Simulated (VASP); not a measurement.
# GaH6 (Pm-3m) in VASP: further runs, part 2 of 2

VASP 6.6.1. The steps go on from the part before.

**3. Single point, PBE**

This run uses another cell than the first one, of 15.45 Å³/atom.

File INCAR:

```
SYSTEM = GaH6
PREC = Accurate
ENCUT = 520
EDIFF = 1E-7
ISMEAR = 0
SIGMA = 0.1
LREAL = .False.
LASPH = .True.
NELM = 100
ALGO = Normal
ISIF = 2
LWAVE = .False.
LCHARG = .False.
GGA = PE
NBANDS = 18
```

File KPOINTS:

```
Automatic mesh
0
Gamma
  4 4 4
  0 0 0
```

File POSCAR:

```
GaH6
1.0
    4.7642336133      0.0000000000      0.0000000000
    0.0000000000      4.7642336133      0.0000000000
    0.0000000000      0.0000000000      4.7642336133
Ga H
1 6
Direct
    0.0000000000      0.0000000000      0.0000000000
    0.0789928699      0.5000000000      0.5000000000
    0.5000000000      0.0789928699      0.5000000000
    0.9210071301      0.5000000000      0.5000000000
    0.5000000000      0.9210071301      0.5000000000
    0.5000000000      0.5000000000      0.0789928699
    0.5000000000      0.5000000000      0.9210071301
```

Potentials or basis: VASP PAW PBE potentials, release 64 (Ga_d, H).

Run with:

```sh
cat potpaw_PBE.64/Ga_d/POTCAR potpaw_PBE.64/H/POTCAR > POTCAR
mpirun -np 1 vasp_std > vasp.out
```

OUTCAR:

```text
SYSTEM = GaH6
   PREC = Accurate
   ENCUT = 520
   EDIFF = 1E-7
   ISMEAR = 0
   LREAL = .False.
   LASPH = .True.
   NELM = 100
   ISIF = 2
   GGA = PE

 ion  position               nearest neighbor table
   1  0.000  0.000  0.000-
   2  0.079  0.500  0.500-   4 0.75
   3  0.500  0.079  0.500-   5 0.75
   4  0.921  0.500  0.500-   2 0.75
   5  0.500  0.921  0.500-   3 0.75
   6  0.500  0.500  0.079-   7 0.75
   7  0.500  0.500  0.921-   6 0.75

  LATTYP: Found a simple cubic cell.
 ALAT       =     4.7642336133

  Lattice vectors:

 A1 = (   4.7642336133,   0.0000000000,   0.0000000000)
 A2 = (   0.0000000000,   4.7642336133,   0.0000000000)
 A3 = (   0.0000000000,   0.0000000000,   4.7642336133)

Analysis of symmetry for initial positions (statically):
=====================================================================
 Subroutine PRICEL returns:
 Original cell was already a primitive cell.

 Routine SETGRP: Setting up the symmetry group for a
 simple cubic supercell.

 Subroutine GETGRP returns: Found 48 space group operations
 (whereof 48 operations were pure point group operations)
 out of a pool of 48 trial point group operations.

The static configuration has the point symmetry O_h .

Analysis of symmetry for dynamics (positions and initial velocities):
=====================================================================
 Subroutine PRICEL returns:
 Original cell was already a primitive cell.

 Routine SETGRP: Setting up the symmetry group for a
 simple cubic supercell.

 Subroutine GETGRP returns: Found 48 space group operations
 (whereof 48 operations were pure point group operations)
 out of a pool of 48 trial point group operations.

The dynamic configuration has the point symmetry O_h .

 Subroutine INISYM returns: Found 48 space group operations
 (whereof 48 operations are pure point group operations),
[... 114 lines left out ...]
  Thomas-Fermi vector in A             =   2.041834
   LORBIT       =      0    0 simple, 1 ext, 2 COOP (PROOUT), +10 PAW based schemes
   GGA     = PE    functional components
   LHFCALC =     F    Hartree Fock is set to
   AEXX    =    0.0000 exact exchange contribution
   IVDW    =     0    specifies the selected vdW correction
   LEPSILON=     F    determine dielectric tensor
   LRPA    =     F    only Hartree local field effects (RPA)
 non-spin polarized calculation
 Gauss-broadening in eV      SIGMA  =   0.10
  energy-cutoff  :      520.00
  volume of cell :      108.14
 maximum number of plane-waves:      2945
 NGX is ok and might be reduce to    36
   NGX = 17   NGY = 17   NGZ = 17

 number of electron      18.9999987 magnetization

 Free energy of the ion-electron system (eV)
  ---------------------------------------------------
  ext. energy  EPLUGINS =         0.00000000
  ---------------------------------------------------
  free energy    TOTEN  =       -20.78177567 eV

  energy without entropy =      -20.75737454  energy(sigma->0) =      -20.76957511

 E-fermi :   0.3090     XC(G=0):  -6.3592

 val. band max:        0.2524712394   @ k =   0.5000   0.2500   0.2500
 cond. band min:       0.3193379082   @ k =   0.5000   0.2500   0.2500
 fundamental gap:      0.0668666689
 Fermi energy:         0.3090079284

 k-point     1 :       0.0000    0.0000    0.0000
  band No.  band energies     occupation
      1     -15.9623      2.00000
      2     -15.9623      2.00000
      3     -15.9604      2.00000
      4     -15.9604      2.00000
      5     -15.9604      2.00000
      6      -9.1973      2.00000
[... 187 lines left out ...]
      5     -15.9577      2.00000
      6      -7.8476      2.00000
[... 10 lines left out ...]
     17       8.3826      0.00000
     18       8.3826      0.00000

------------------------ aborting loop because EDIFF is reached ----------------------------------------

  FORCE on cell =-STRESS in cart. coord.  units (eV):
  Direction    XX          YY          ZZ          XY          YZ          ZX
  --------------------------------------------------------------------------------------
  -------------------------------------------------------------------------------------
  Total       -0.0146082     -0.0146082     -0.0146082      0.0000000      0.0000000     -0.0000000
  in kB       -0.2164359     -0.2164359     -0.2164359      0.0000000      0.0000000     -0.0000000
  external PRESSURE =      -0.2164359 kB  Pullay stress =       0.0000000 kB

 VOLUME and BASIS-vectors are now :
 -----------------------------------------------------------------------------
  energy-cutoff  :      520.00
  volume of cell :      108.14
      direct lattice vectors                 reciprocal lattice vectors
     4.764233613  0.000000000  0.000000000     0.209897348  0.000000000  0.000000000
     0.000000000  4.764233613  0.000000000     0.000000000  0.209897348  0.000000000
     0.000000000  0.000000000  4.764233613     0.000000000  0.000000000  0.209897348

 POSITION                                       TOTAL-FORCE (eV/Angst)
 -----------------------------------------------------------------------------------
      0.00000      0.00000      0.00000         0.000000      0.000000      0.000000
      0.37634      2.38212      2.38212        -0.049122      0.000000      0.000000
      2.38212      0.37634      2.38212         0.000000     -0.049122      0.000000
      4.38789      2.38212      2.38212         0.049122      0.000000     -0.000000
      2.38212      4.38789      2.38212         0.000000      0.049122     -0.000000
      2.38212      2.38212      0.37634         0.000000      0.000000     -0.049122
      2.38212      2.38212      4.38789         0.000000      0.000000      0.049122
 -----------------------------------------------------------------------------------
    total drift:                                0.000000      0.000000      0.000000

  FREE ENERGIE OF THE ION-ELECTRON SYSTEM (eV)
  ---------------------------------------------------
  free  energy   TOTEN  =       -20.7817756750 eV

  energy  without entropy=      -20.7573745365  energy(sigma->0) =      -20.76957511
```

OSZICAR:

```text
N       E                     dE             d eps       ncg     rms          rms(c)
DAV:   1     0.681123496148E+02    0.68112E+02   -0.83764E+03   370   0.104E+03
DAV:   2    -0.134380200110E+02   -0.81550E+02   -0.78946E+02   412   0.248E+02
DAV:   3    -0.224172809423E+02   -0.89793E+01   -0.89318E+01   442   0.697E+01
DAV:   4    -0.226063172122E+02   -0.18904E+00   -0.18860E+00   432   0.108E+01
DAV:   5    -0.226095071545E+02   -0.31899E-02   -0.31893E-02   422   0.135E+00    0.760E+00
DAV:   6    -0.213050407695E+02    0.13045E+01   -0.75984E-01   396   0.324E+00    0.408E+00
DAV:   7    -0.207679487520E+02    0.53709E+00   -0.95162E-01   382   0.396E+00    0.385E-01
DAV:   8    -0.207781914056E+02   -0.10243E-01   -0.58415E-02   380   0.108E+00    0.237E-01
DAV:   9    -0.207816146369E+02   -0.34232E-02   -0.60806E-03   386   0.442E-01    0.107E-01
DAV:  10    -0.207816195569E+02   -0.49200E-05   -0.68091E-04   374   0.197E-01    0.228E-02
DAV:  11    -0.207817650212E+02   -0.14546E-03   -0.13825E-04   388   0.965E-02    0.240E-02
DAV:  12    -0.207817742482E+02   -0.92271E-05   -0.41374E-05   392   0.586E-02    0.354E-03
DAV:  13    -0.207817753208E+02   -0.10726E-05   -0.52411E-06   396   0.141E-02    0.140E-03
DAV:  14    -0.207817756520E+02   -0.33116E-06   -0.23362E-07   398   0.308E-03    0.105E-03
DAV:  15    -0.207817756750E+02   -0.23007E-07   -0.56463E-08   274   0.189E-03
   1 F= -.20781776E+02 E0= -.20769575E+02  d E =-.244011E-01
```

Wall time 28 s (1 thread of Intel Xeon 8259CL, shared host); peak memory 0.2 GiB.

What came out:

```
Free energy            : -20.7818 eV
Pressure               : 0.0 GPa
Largest force          : 0.049 eV/Å
Band gap on the k mesh : zero (an odd number of electrons rules out a gap without spin polarisation)
```

Forces in eV/Å, atoms in the order of the input:
```
Ga   0.000  0.000  0.000
H   -0.049  0.000  0.000
H    0.000 -0.049  0.000
H    0.049  0.000  0.000
H    0.000  0.049  0.000
H    0.000  0.000 -0.049
H    0.000  0.000  0.049
```

**4. Relaxation of cell and atoms, PBE**

File INCAR:

```
ALGO     = Normal         # electronic algorithm
EDIFF    = 1E-6           # SCF threshold, eV
EDIFFG   = -0.04          # ionic threshold
ENCUT    = 600            # plane-wave cutoff, eV
GGA      = PE             # functional
IBRION   = 2              # ionic algorithm
ISIF     = 3              # what is computed and relaxed
ISMEAR   = 0              # smearing method
LASPH    = T              # aspherical terms in the spheres
LCHARG   = F              # write CHGCAR
LREAL    = F              # projectors in reciprocal space
LWAVE    = F              # write WAVECAR
NELM     = 60             # most SCF steps
NSW      = 90             # ionic steps
PREC     = Accurate       # precision mode
SIGMA    = 0.1            # smearing width, eV
```

File KPOINTS:

```
k-points
0
Gamma
  4 4 4
```

File POSCAR:

```
GaH6
1.0
    3.9250345000      0.0000000000      0.0000000000
    0.0000000000      3.9250345000      0.0000000000
    0.0000000000      0.0000000000      3.9250345000
Ga H
1 6
Direct
    0.0000000000      0.0000000000      0.0000000000
    0.1975000100      0.5000000000      0.5000000000
    0.5000000000      0.1975000100      0.5000000000
    0.8024999900      0.5000000000      0.5000000000
    0.5000000000      0.8024999900      0.5000000000
    0.5000000000      0.5000000000      0.1975000100
    0.5000000000      0.5000000000      0.8024999900
```

Run with:

```sh
cat potpaw_PBE.64/Ga_d/POTCAR potpaw_PBE.64/H/POTCAR > POTCAR
mpirun -np 1 vasp_std > vasp.out
```

Run time: 3 min. Hardware: 1 thread of Intel Xeon 8259CL, shared host; peak memory 0.19 GiB.

It converged, with:

```yaml
Free_energy: -20.7161 eV
Relaxed_volume: 13.36 Å³/atom
Relaxed_cell: a = 4.539 Å, b = 4.539 Å, c = 4.539 Å, α = 90.00°, β = 90.00°, γ = 90.00°
Space_group_after_relaxing_to_0.1_Å: Pm-3m (No. 221)
Pressure_after_relaxing: 0.0 GPa
```

Final structure:
```xyz
7
Lattice="4.5386 0.0000 0.0000 0.0000 4.5386 0.0000 0.0000 0.0000 4.5386" Properties=species:S:1:pos:R:3 pbc="T T T"
Ga    4.5386    0.0000    0.0000
H     0.3778    2.2693    2.2693
H     2.2693    0.3778    2.2693
H     4.1608    2.2693    2.2693
H     2.2693    4.1608    2.2693
H     2.2693    2.2693    0.3778
H     2.2693    2.2693    4.1608
```

Levels at points of the mesh, in eV from the Fermi level:
| k point | band 7 | band 8 | band 9 | band 10 | band 11 | band 12 |
| --- | --- | --- | --- | --- | --- | --- |
| (0.00, 0.00, 0.00) | -7.70 | -7.70 | -5.27 | 0.47 | 0.47 | 0.47 |
| (0.50, 0.00, 0.00) | -8.74 | -7.66 | -5.62 | 0.87 | 1.35 | 1.35 |
| (0.50, 0.50, 0.00) | -8.39 | -8.38 | -6.06 | 0.13 | 0.13 | 1.46 |
| (0.50, 0.50, 0.50) | -8.26 | -8.26 | -5.65 | -0.81 | -0.81 | -0.81 |

Caveat: the k points lie up to 0.35 Å⁻¹ apart in the final cell; the volume moved by over 15 % at a fixed basis, so the end points are rough; the highest band isn't always empty, so the run may have too few bands.

**5. Overview**

```tsv
task	cell	cutoff (eV)	gap on the mesh (eV)	pressure (GPa)	largest force (eV/Å)
single point	a = 3.925 Å, 7 atoms, atomic positions A	520	none	-10.3	1.38
single point	a = 4.764 Å, 7 atoms, atomic positions B	520	none	0.0	0.05
relaxation of cell and atoms	relaxed from a = 3.925 Å, 7 atoms, atomic positions A	600	-	0.0	-
```

Alike in all rows: level PBE; potentials or basis VASP PAW PBE potentials, release 64 (Ga_d, H); no spin polarisation; k mesh 4 × 4 × 4; smearing gaussian 0.1 eV.

Caveats: some runs use coarse meshes; forces of over 1 eV/Å act on the atoms, so gaps and moduli don't describe the material at rest (at least some runs); the volume moved by over 15 % at a fixed basis, so the end points are rough (at least some runs); the highest band isn't always empty, so the run may have too few bands (at least some runs).

Total energies depend on the potentials used, so only differences within one code and one set of settings carry meaning.

The «fundamental gap» in VASP's log is the distance between the sampled levels on either side of the Fermi energy, which even a metal has on a finite mesh.

Refining the calculation:

The output of one of the VASP runs behind these results (GaH6, PBE, 4×4×4 mesh) holds a warning:

```
Your highest band is occupied at some k-points! Unless you are
performing a calculation for an insulator or semiconductor, without
unoccupied bands, you have included TOO FEW BANDS!! Please increase
the parameter NBANDS in file INCAR to ensure that the highest band
is unoccupied at all k-points. It is always recommended to include
a few unoccupied bands to accelerate the convergence of
molecular-dynamics runs (even for insulators or semiconductors),
since the presence of unoccupied bands improves wavefunction
prediction and helps to suppress 'band-crossings'.
```

With 13 bands the highest one wasn't always empty. A run without an empty band can't tell whether further states should be occupied, and if they should, its results are off.

The run was repeated with this line in the INCAR, all else as before:

```
NBANDS = 19
```

The warning no longer appears.

|  | first run | second run |
| --- | --- | --- |
| energy per atom, σ → 0 (eV) | -2.9579 | -2.9579 |
| relaxed volume per atom (Å³) | 13.36 | 13.34 |
| relaxed length of the first cell vector (Å) | 4.539 | 4.537 |

Here the values hardly move, which could only be known by checking.

Both runs used VASP 6.6.1, the later one in a build with local bug fixes. The second took 179 s on one core of an Intel Xeon Platinum 8259CL, on a shared host.
